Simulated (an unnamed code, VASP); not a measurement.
## TiTe2 in two plane-wave programs

Aim: how closely do two programs agree when they are given the same cell, functional and k mesh? Of the first pair: The structure shown is the end of the unnamed-code relaxation below.

Method: plane waves, with VASP 6.6.1 beside it; PBE, in the unnamed code.

## (1) Set-up

The cell holds 3 atoms: 1 Ti and 2 Te. Its edges and angles: a = 3.748 Å, b = 3.748 Å, c = 31.000 Å, α = 90.0°, β = 90.0°, γ = 120.0°. Vacuum lies along c.

As a file:

```cif
data_structure
_symmetry_space_group_name_H-M 'P 1'
_symmetry_Int_Tables_number 1
_cell_length_a 3.7479
_cell_length_b 3.7479
_cell_length_c 31.0000
_cell_angle_alpha 90.000
_cell_angle_beta 90.000
_cell_angle_gamma 120.000
_cell_volume 377.10
loop_
_atom_site_label
_atom_site_type_symbol
_atom_site_fract_x
_atom_site_fract_y
_atom_site_fract_z
_atom_site_occupancy
Ti1 Ti 0.33333 0.66667 0.32258 1
Te2 Te 0.66667 0.33333 0.38020 1
Te3 Te 0.66667 0.33333 0.26496 1
```

## (2) the unnamed code: relaxation, PBE

The unnamed code runs on its PAW soft_1 files.

This run makes the geometry at which the two programs are then compared.

Contents of input.yaml:

```yaml
crystal:
  lattice:
    - [3.7477308129, 0.0, 0.0]
    - [-1.8738654064, 3.2456300905, 0.0]
    - [0.0, 0.0, 31.0]
  atoms:
    - { symbol: Ti, position: [0.3333333333, 0.6666666667, 0.3225806452] }
    - { symbol: Te, position: [0.6666666667, 0.3333333333, 0.3802017248] }
    - { symbol: Te, position: [0.6666666667, 0.3333333333, 0.2649595655] }
  periodic: [true, true, false]
kpoints:
  mp_grid: { grid: [12, 12, 1] }
hamiltonian:
  xc: pbe
  pseudopotentials: { kind: paw, paw: { folder: soft_1 } }
scf:
  occupations: { method: gaussian, width: 0.01 }
output:
  forces: true
  stress: true
  eigenvalues: true
  write_density: true
  write_potential: true
  elf: true
  volumetric_format: npy
relax:
  adjacent_minimum: "off"
  f_tol: 0.001
  max_steps: 60
  cell: { stress_2d_tol: 0.002 }
```

On the command line:

```sh
$ dft run input.yaml --threads 4 --pin off --max-ram 16384MiB --backend cpu --events-out ev --progress --plain --runs-dir out
```

Some long numbers in the logs are rounded to 6 decimals here.

The log of the run:

```text
Engine: dft, aarch64-unknown-linux-gnu
Pseudopotentials: kind: paw
Pseudopotential: Ti, paw, valence charge 12, recommended cutoff 420 eV (normal), soft_1/Ti.paw
Pseudopotential: Te, paw, valence charge 16, recommended cutoff 420 eV (normal), soft_1/Te.paw
Functional definition: PBE
  parameter kappa = 0.804
  parameter beta = 0.066725
  exchange = pbe_x(kappa = kappa, mu = beta*pi^2/3)
  correlation = pbe_c(beta = beta)
Crystal: 3 atoms, lattice volume = 377.076 Å³
Basis set: ecut = 420 eV, 7399 PW (Γ), exchange–correlation on 54×54×432 points (8 copies of the dense FFT grid, shifted against one another)
Bands: 27, of which v1, the nominal top of the filled ones, is band 22 counted from 1 (21 counted from 0)
Symmetry: 12 space group operations
Space group: P-6m2 (ITA 187), of the structure as read, at distance tolerance 7.2e-5 Å
k-points: 19 of 144 (time reversal used)
Non-local potential: Ti, projectors of the file, l = 0: 3, l = 1: 2, l = 2: 3, l = 3: 1
Non-local potential: Te, projectors of the file, l = 0: 2, l = 1: 2, l = 2: 2, l = 3: 1
PAW form: soft (Blöchl's): semilocal exchange-correlation on the pseudo side does not see the compensation charge
PAW one-centre angular grid: Ti, 590 points (default); XC on 64 Gauss nodes
PAW one-centre angular grid: Te, 590 points (default); XC on 64 Gauss nodes
Initial density: superposition of atomic densities (neutral atoms: chi_scale 0, normalization atom)
Initial wavefunctions: pseudopotential atomic-orbital guess
Functional: x = pbe(κ = 0.804, μ = 0.219515), c = pbe(β = 0.066725)
iter 1 solved again at ethr=2.93e-3 eV; its pass at ethr=3.10e-3 eV (dr2=1.29e0 eV) is discarded
SCF iter   1: F=—  HF=-16461.799592 eV  |F-HF|=—  |Δ(HF+E_count)|=         —  Δρ=1.46e-2  dr2=1.28e0  ethr=2.93e-3  ⟨swp⟩=1.5  Hψ=4420  notcnv=0
preconditioner: auto → Resta (q_TF=auto, 1.907 Å⁻¹)  ε∞=2.6  [insulator: Δε(μ)=0.154 eV  Ē_g=6.142 eV  σ=0.010 eV  W_gap=1.00  n_scr=18 (ndim 8)  ℏωp=7.6 eV  f_vac=0.744  D(μ)=0.00/eV (n_scr^D=0)  ε∞_Penn≈2.6  vacuum switching on, ρ_ref=2.7e-3 e/Å³]
SCF iter   2: F=—  HF=-16461.567830 eV  |F-HF|=—  |Δ(HF+E_count)|=   2.32e-1  Δρ=8.30e-3  dr2=2.75e-1  ethr=2.92e-3  ⟨swp⟩=3.1  Hψ=923  notcnv=0
SCF iter   3: F=—  HF=-16461.641242 eV  |F-HF|=—  |Δ(HF+E_count)|=   7.34e-2  Δρ=1.16e-2  dr2=1.13e0  ethr=6.25e-4  ⟨swp⟩=3.9  Hψ=1120  notcnv=0  defer=7  recentre
SCF iter   4: F=—  HF=-16461.551188 eV  |F-HF|=—  |Δ(HF+E_count)|=   9.01e-2  Δρ=3.38e-3  dr2=8.82e-2  ethr=6.25e-4  ⟨swp⟩=3.8  Hψ=909  notcnv=0  defer=19
SCF iter   5: F=—  HF=-16461.545684 eV  |F-HF|=—  |Δ(HF+E_count)|=   5.50e-3  Δρ=4.36e-4  dr2=1.08e-3  ethr=2.00e-4  ⟨swp⟩=2.7  Hψ=757  notcnv=0  defer=19
SCF iter   6: F=—  HF=-16461.545782 eV  |F-HF|=—  |Δ(HF+E_count)|=   9.77e-5  Δρ=1.87e-4  dr2=4.15e-4  ethr=2.46e-6  ⟨swp⟩=3.8  Hψ=1231  notcnv=0  defer=19
SCF iter   7: F=—  HF=-16461.545767 eV  |F-HF|=—  |Δ(HF+E_count)|=   1.55e-5  Δρ=5.14e-5  dr2=1.94e-5  ethr=9.44e-7  ⟨swp⟩=2.4  Hψ=616  notcnv=0  defer=19
SCF iter   8: F=—  HF=-16461.545828 eV  |F-HF|=—  |Δ(HF+E_count)|=   6.11e-5  Δρ=1.97e-5  dr2=5.88e-6  ethr=4.40e-8  ⟨swp⟩=3.4  Hψ=1046  notcnv=0  defer=19
SCF iter   9: F=—  HF=-16461.545827 eV  |F-HF|=—  |Δ(HF+E_count)|=   5.86e-7  Δρ=2.91e-6  dr2=1.02e-7  ethr=2.27e-10  ⟨swp⟩=23.4  Hψ=5662  notcnv=0
iter 10 did not close the SCF: its close was put off until two iterations running show no level that it waits for move by more than its bar (scf_convergence_deferred on its scf_iter line)
SCF iter  10: F=-16461.545827 eV  HF=-16461.545827 eV  |F-HF|=1.57e-9  |Δ(HF+E_count)|=   5.42e-9  Δρ=4.63e-7  dr2=2.72e-9  ethr=2.27e-10  ⟨swp⟩=11.9  Hψ=3419  notcnv=0
SCF iter  11: F=-16461.545827 eV  HF=-16461.545827 eV  |F-HF|=4.44e-10  |Δ(HF+E_count)|=  5.89e-10  Δρ=2.40e-7  dr2=5.13e-10  ethr=6.17e-12  ⟨swp⟩=8.0  Hψ=3262  notcnv=0
SCF 1 converged in 11 iterations: F = -16461.545827 eV  dr2 = 5.13e-10
  greatest PAW one-centre occupation: 0.999 electrons in one spin orbital (limit 2), on the Ti atom at site 0 (counted from 0), in its partial waves of l = 0
relax step   1: F+E_penalty+E_count = -16461.54582707 eV  Δ(F+E_penalty+E_count) = +0.000e0 eV  max|allowed force component| = 1.569e-4 eV/Å  Δτ_max = 0.0000 Å  P = +0.003 N/m  Ω = 377.076 Å³  fix = [c, alpha, beta]  reactions: c +0.000 N/m  (11 SCF iters, dr2 threshold 1.00e-7 eV, accepted)
[...]
relax step   2: F+E_penalty+E_count = -16461.54582602 eV  Δ(F+E_penalty+E_count) = +1.056e-6 eV  max|allowed force component| = 5.945e-4 eV/Å  Δτ_max = 0.0001 Å  P = +0.001 N/m  Ω = 377.104 Å³  energy of the carried Pulay correction = -1.104e-6 eV  fix = [c, alpha, beta]  reactions: c +0.000 N/m  (7 SCF iters, dr2 threshold 8.76e-12 eV, accepted)
[...]
relax step   3: F+E_penalty+E_count = -16461.54582808 eV  Δ(F+E_penalty+E_count) = -2.066e-6 eV  max|allowed force component| = 5.941e-4 eV/Å  Δτ_max = 0.0000 Å  P = +0.001 N/m  Ω = 377.104 Å³  fix = [c, alpha, beta]  reactions: c +0.000 N/m  stress off target by 8.87e-4 N/m on what of the cell is left free  SCF on the basis re-selected at this cell (its energy is not comparable with the rows above)  (11 SCF iters)
basis re-selected at this cell: Δ(F+E_penalty+E_count) = -2.066e-6 eV, ΔP = -0.000 N/m vs the last step (what re-selecting the basis moved, of the pressure what is left beyond the Pulay correction that the steps carried, after the strain that the cell walked since its last selection, with what the two solves' SCF thresholds leave and, on support functions, any second-order correction that the steps lacked; it is no m [...]
SCF converged after 11 iterations
Free energy (F): -16461.545828 eV
Harris-Foulkes:  -16461.545828 eV  (|F-HF|=8.37e-11)
Internal energy: -16461.545828 eV  (E = F + TS)
E sigma→0 (E₀):  -16461.545828 eV
Fermi energy:    -5.220745 eV
--- Per-component energies (eV) ---
  E_band       = -1331.117674
  E_kinetic    = 623.631884
  E_local      = -89154.618674  (includes V_loc(G=0)·N_el)
  E_nonlocal   = 193.558482
  E_hartree    = 44161.001860
  E_xc         = -360.120903
  E_vxc        = -348.017583  (∫ρ·V_xc dr)
  E_paw        = -10385.842185  (= ΣΔE_a)
  E_vpaw       = -967.675563  (= ΣTr[D̂ρ^β])
  E_aug_tail   = 0.000107  (compensation charges beyond the density's cutoff)
  E_ewald      = 38460.843599
  E_smearing   = -0.000000  (= −TS)
  E_closure    = -0.000000  (closes the sum)
  Σ components = -16461.545828   (vs F -16461.545828, Δ=0.00e0)
--- Forces (eV/Å), atoms counted from 1 ---
  atom   1  Ti     0.00000000     0.00000000     0.00000000
  atom   2  Te     0.00000000    -0.00000000     0.00059406
  atom   3  Te     0.00000000    -0.00000000    -0.00059406
  max |Σ_I F_I| component: 6.01e-17 eV/Å
--- 2D stress c σ (N/m, compression-positive) ---
        0.000887      -0.000000       0.000000
       -0.000000       0.000887       0.000000
        0.000000       0.000000       0.000000
  P = ½ c Tr σ = 0.0009 N/m
--- Band table (eV; the first three rows and the last of 19) ---
  k-point 0: bands = [... 18 lower, -6.0419, -6.0419, -5.3114, -5.3114, -4.4279, -2.5085, -2.5085, -2.3714, ... 1 higher]
  k-point 1: bands = [... 18 lower, -6.2928, -6.0115, -5.4231, -5.4116, -4.4597, -2.7871, -2.7085, -2.5154, ... 1 higher]
  k-point 2: bands = [... 18 lower, -6.5200, -5.9296, -5.7232, -5.6958, -4.5956, -3.1626, -3.0944, -2.8498, ... 1 higher]
  k-point 18: bands = [... 18 lower, -8.4434, -7.6616, -7.6443, -5.9871, -4.4782, -3.7779, -3.0216, -2.9914, ... 1 higher]
--- Relaxed structure (2 steps of the walk, 2 accepted, 1 SCFs on fresh bases) ---
  F+E_penalty+E_count = -16461.54582808 eV   max|allowed force component| = 5.941e-4 eV/Å   (the final SCF, on the basis selected at the relaxed cell)
  cell:  # Å, volume = 377.1039 Å³
    - [3.747869, -2.886864464426129e-11, 0.0]
    - [-1.873934, 3.245749, 0.0]
    - [0.0, 0.0, 31.0]
  atoms:
    - { symbol: Ti, position: [0.333333, 0.666667, 0.322581] }
    - { symbol: Te, position: [0.666667, 0.333333, 0.380198] }
    - { symbol: Te, position: [0.666667, 0.333333, 0.264963] }
```

It took 21 s on 4 threads of Arm Neoverse V1, shared host; peak memory 0.72 GiB.

In the SCF lines HF is the Harris–Foulkes energy and dr2 the Hartree energy of the density residual, in eV; the loop may stop once dr2 is under the threshold and the program's other checks hold. Hψ counts applications of the Hamiltonian.

## (3) VASP: single point, PBE, relaxed cell, pair 1

The same cell, functional, mesh and smearing now go to VASP, with its own data sets.

Lines of VASP's logs that name or quote its potential files are left out.

Contents of INCAR:

```
SYSTEM = TiTe2
PREC = Accurate
ENCUT = 400
EDIFF = 1E-06
NELM = 120
ISMEAR = 0
SIGMA = 0.01
LREAL = .FALSE.
ALGO = Normal
GGA = PE
NBANDS = 18
LASPH = .TRUE.
LORBIT = 11
LWAVE = .FALSE.
LCHARG = .FALSE.
ISIF = 2
LDIPOL = .TRUE.
IDIPOL = 3
DIPOL = 0.5 0.5 0.323
LVHAR = .TRUE.
GGA_COMPAT = .FALSE.
EFERMI = MIDGAP
NELMDL = -8
KPAR = 2
```

Contents of POSCAR:

```
TiTe2
1.0
    3.7478685862      0.0000000000      0.0000000000
   -1.8739342931      3.2457494057      0.0000000000
    0.0000000000      0.0000000000     31.0000000000
Ti Te
1 2
Direct
    0.3333333333      0.6666666667      0.3225806452
    0.6666666666      0.3333333334      0.3801980962
    0.6666666666      0.3333333334      0.2649631941
```

Contents of KPOINTS:

```
Automatic mesh
0
Gamma
12 12 1
0 0 0
```

The projector-augmented-wave data sets are Ti_sv and Te (PBE family, release 64).

On the command line:

```sh
$ mpirun -np 2 vasp_std
```

The log of the run:

```text
[banner, memory and clock lines left out]
running    2 mpi-ranks, on    1 nodes
 distrk:  each k-point on    1 cores,    2 groups
 distr:  one band on    1 cores,    1 groups

 POSCAR found type information on POSCAR TiTe
 POSCAR found :  2 types and       3 ions
 LDA part: xc-table for (Slater+PW92), standard interpolation
 POSCAR, INCAR and KPOINTS ok, starting setup
 FFT: planning ... GRIDC
 FFT: planning ... GRID_SOFT
 FFT: planning ... GRID
 WAVECAR not read
 entering main loop
       N       E                     dE             d eps       ncg     rms          rms(c)
DAV:   1     0.140024638262E+03    0.14002E+03   -0.92914E+03   844   0.800E+02
DAV:   2     0.793547337171E+00   -0.13923E+03   -0.13590E+03   902   0.212E+02
DAV:   3    -0.172259167092E+02   -0.18019E+02   -0.17907E+02  1300   0.679E+01
DAV:   4    -0.181599249667E+02   -0.93401E+00   -0.92952E+00   914   0.155E+01
DAV:   5    -0.182477252256E+02   -0.87800E-01   -0.87727E-01  1066   0.370E+00
DAV:   6    -0.182484248356E+02   -0.69961E-03   -0.69950E-03   934   0.442E-01
DAV:   7    -0.182484501589E+02   -0.25323E-04   -0.25323E-04  1034   0.705E-02
DAV:   8    -0.182484503543E+02   -0.19543E-06   -0.19541E-06   950   0.709E-03    0.119E+01
DAV:   9    -0.188552630785E+02   -0.60681E+00   -0.42975E+01   810   0.397E+01    0.175E+01
DAV:  10    -0.164696646293E+02    0.23856E+01   -0.50975E+01   904   0.396E+01    0.674E+00
DAV:  11    -0.160047269392E+02    0.46494E+00   -0.14780E+00   776   0.828E+00    0.318E+00
DAV:  12    -0.158935707393E+02    0.11116E+00   -0.12480E+00   974   0.727E+00    0.169E+00
DAV:  13    -0.158905337433E+02    0.30370E-02   -0.32566E-01   770   0.449E+00    0.103E+00
DAV:  14    -0.158788820207E+02    0.11652E-01   -0.77172E-02   744   0.212E+00    0.257E-01
[...]
DAV:  19    -0.158789037422E+02   -0.10384E-03   -0.12125E-04   798   0.648E-02    0.208E-02
DAV:  20    -0.158789722749E+02   -0.68533E-04   -0.16951E-05   836   0.212E-02    0.310E-02
DAV:  21    -0.158790637760E+02   -0.91501E-04   -0.39394E-06   666   0.803E-03    0.143E-02
DAV:  22    -0.158790964919E+02   -0.32716E-04   -0.47168E-06   736   0.134E-02    0.588E-03
DAV:  23    -0.158791249710E+02   -0.28479E-04   -0.32494E-06   700   0.929E-03    0.508E-03
DAV:  24    -0.158791308463E+02   -0.58753E-05   -0.19398E-07   564   0.245E-03    0.514E-03
DAV:  25    -0.158791345807E+02   -0.37344E-05   -0.96365E-08   508   0.133E-03    0.247E-03
DAV:  26    -0.158791354317E+02   -0.85099E-06   -0.97132E-08   402   0.212E-03
   1 F= -.15879135E+02 E0= -.15879135E+02  d E =-.841311E-39
```

From OUTCAR (step 3):

```text
ion  position               nearest neighbor table
   1  0.333  0.667  0.323-   2 2.81   2 2.81   2 2.81   3 2.81   3 2.81   3 2.81
   2  0.667  0.333  0.380-   1 2.81   1 2.81   1 2.81   3 3.57
   3  0.667  0.333  0.265-   1 2.81   1 2.81   1 2.81   2 3.57

  LATTYP: Found a hexagonal cell.
 ALAT       =     3.7478685862
 C/A-ratio  =     8.2713679221

 Subroutine GETGRP returns: Found 12 space group operations
 (whereof  6 operations were pure point group operations)

The static configuration has the point symmetry C_3v.
 The point group associated with its full space group is D_3h.

 Found     19 irreducible k-points:

   k-points           NKPTS =     19   k-points in BZ     NKDIM =     19   number of bands    NBANDS=     18

   dimension x,y,z NGX =    24 NGY =   24 NGZ =  210
   dimension x,y,z NGXF=    48 NGYF=   48 NGZF=  420

   ENCUT  =  400.0 eV  29.40 Ry    5.42 a.u.   6.11  6.11 50.55*2*pi/ulx,y,z

   NELECT =      24.0000    total number of electrons

 k-points in reciprocal lattice and weights: Automatic mesh
   0.00000000  0.00000000  0.00000000       0.007
   0.08333333  0.00000000  0.00000000       0.042
   0.16666667  0.00000000  0.00000000       0.042
   0.25000000  0.00000000  0.00000000       0.042
   0.33333333 -0.00000000  0.00000000       0.042
   0.41666667  0.00000000  0.00000000       0.042
   0.50000000  0.00000000  0.00000000       0.021
   0.08333333  0.08333333  0.00000000       0.042
   0.16666667  0.08333333  0.00000000       0.083
[...]
0.33333333  0.25000000  0.00000000       0.083
   0.33333333  0.33333333  0.00000000       0.014

 dipolmoment           0.000000      0.000000      0.000008 electrons x Angstroem

 average (electrostatic) potential at core
       1 -84.0035       2 -96.4334       3 -96.4334

 E-fermi :  -2.7221

 k-point     1 :       0.0000    0.0000    0.0000
  band No.  band energies     occupation
    ...
      8      -3.7585      2.00000
      9      -3.5468      2.00000
     10      -3.5468      2.00000
     11      -2.8126      2.00000
     12      -2.8126      2.00000
     13      -1.9256      0.00000
     14      -0.0074      0.00000
     15      -0.0074      0.00000
     16       0.1302      0.00000
     17       0.1302      0.00000
    ...

 k-point     2 :       0.0833    0.0000    0.0000
  band No.  band energies     occupation
    ...
      8      -3.8022      2.00000
      9      -3.7967      2.00000
     10      -3.5163      2.00000
     11      -2.9242      2.00000
     12      -2.9107      2.00000
     13      -1.9576      0.00000
     14      -0.2869      0.00000
     15      -0.2081      0.00000
     16      -0.0146      0.00000
     17       0.0554      0.00000
    ...

 k-point     3 :       0.1667    0.0000    0.0000
  band No.  band energies     occupation
    ...
      8      -4.4706      2.00000
      9      -4.0188      2.00000
     10      -3.4340      2.00000
     11      -3.2165      2.00000
     12      -3.1967      2.00000
     13      -2.0947      0.00000
     14      -0.6639      0.00000
     15      -0.5964      0.00000
     16      -0.3507      0.00000
     17       0.1932      0.00000
    ...

  Total       -0.0621801     -0.0621801     -0.0123714      0.0000000      0.0000000      0.0000000
  in kB       -0.2641804     -0.2641804     -0.0525617      0.0000000      0.0000000      0.0000000
  external PRESSURE =      -0.1936409 kB  Pullay stress =       0.0000000 kB

  energy-cutoff  :      400.00
  volume of cell :      377.10
      direct lattice vectors                 reciprocal lattice vectors
     3.747868586  0.000000000  0.000000000     0.266818320  0.154047629  0.000000000
    -1.873934293  3.245749406  0.000000000     0.000000000  0.308095258  0.000000000
     0.000000000  0.000000000 31.000000000     0.000000000  0.000000000  0.032258065

 POSITION                                       TOTAL-FORCE (eV/Angst)
 -----------------------------------------------------------------------------------
     -0.00000      2.16383     10.00000        -0.000000      0.000000     -0.000000
      1.87393      1.08192     11.78614         0.000000     -0.000000      0.017524
      1.87393      1.08192      8.21386         0.000000     -0.000000     -0.017524
 -----------------------------------------------------------------------------------
    total drift:                                0.000001     -0.000000      0.000106

  FREE ENERGIE OF THE ION-ELECTRON SYSTEM (eV)
  ---------------------------------------------------
  free  energy   TOTEN  =       -15.8791354317 eV

  energy  without entropy=      -15.8791354317  energy(sigma->0) =      -15.87913543

 vacuum level on the upper side and lower side of the slab         2.508         2.508

 total charge
# of ion       s       p       d       tot
------------------------------------------
    1        2.160   6.109   1.866  10.135
    2        1.382   2.000   0.033   3.415
    3        1.382   2.000   0.033   3.415
--------------------------------------------------
tot          4.924  10.110   1.931  16.965

[... 3 further parts left out ...]
```

This run has no spin polarisation, so a moment on Ti, if there is one, isn't seen.

## (4) Comparison

Known differences besides the potentials themselves: the unnamed code cuts the interaction across the vacuum, VASP repeats the sheet with a dipole correction (LDIPOL); the data sets hold 44 valence electrons in the unnamed code (on its PAW soft_1 files) and 24 in VASP; the cutoff is 420 eV in the unnamed code and 400 eV in VASP. Total energies have different zeros and are not compared.

The two programs side by side:

```
              quantity  unnamed  VASP  difference
gap on the k mesh (eV)   0.182  0.181      +0.001
```

The largest component of a force difference here is 17 meV/Å. A gap on the mesh is an upper bound, since the band edges may lie between its points. Where the cell holds vacuum, a pressure given here is an average over it and none of the material.

## (5) the unnamed code: relaxation, PBE

The two programs are compared at the cell with which this relaxation starts, whose forces are those of its first step.

The structure compared here is the start of the unnamed-code relaxation; VASP solves that cell, so the two are compared at the walk's first step.

input.yaml, the sections that differ from step 2:

```yaml
crystal:
  lattice:
    - [3.73, 0.0, 0.0]
    - [-1.865, 3.23027, 0.0]
    - [0.0, 0.0, 20.0]
  atoms:
    - { symbol: Ti, position: [0.333333, 0.666667, 0.5] }
    - { symbol: Te, position: [0.666667, 0.333333, 0.59] }
    - { symbol: Te, position: [0.666667, 0.333333, 0.41] }
  periodic: [true, true, false]
relax:
  adjacent_minimum: "off"
  f_tol: 0.005
  max_steps: 80
  cell: { stress_2d_tol: 0.02 }
# kpoints, hamiltonian, scf, output: as in step 2
```

On the command line:

```sh
$ dft run input.yaml --threads 4 --pin off --max-ram 16384MiB --backend cpu --events-out ev --progress --plain --runs-dir out
```

The log of the run:

```text
[...]
--- Band table (eV; the first three rows and the last of 19) ---
[...]
--- Relaxed structure (5 steps of the walk, 4 accepted, 1 SCFs on fresh bases) ---
[...]
cell:  # Å, volume = 377.0762 Å³
    - [3.747731, 0, 0]
    - [-1.873865, 3.245630, 0]
    - [0, 0, 31.0]
  atoms:
    - { symbol: Ti, position: [0.333333, 0.666667, 0.322581] }
    - { symbol: Te, position: [0.666667, 0.333333, 0.380202] }
    - { symbol: Te, position: [0.666667, 0.333333, 0.264960] }
[key lines of the parts left out:]
SCF converged after 8 iterations
Free energy (F): -16461.545827 eV
Fermi energy:    -5.220425 eV
P = ½ c Tr σ = 0.0026 N/m
```

It took 38 s on 4 threads of Arm Neoverse V1, shared host; peak memory 0.73 GiB.

[end of part 1 of 2]

[Lines on the potential files, build, host, timing and source positions are cut from VASP's logs without a mark.]

[Logs are printed without paths, hosts, clocks, repeated set-up lines and the standing remarks that a program may print on its own settings, such as how far it seeks lower states.]

[Hosts, paths, dates, database ids (printed as entryN), source tags and the programs' standing remarks are cut or masked in the printed files.]
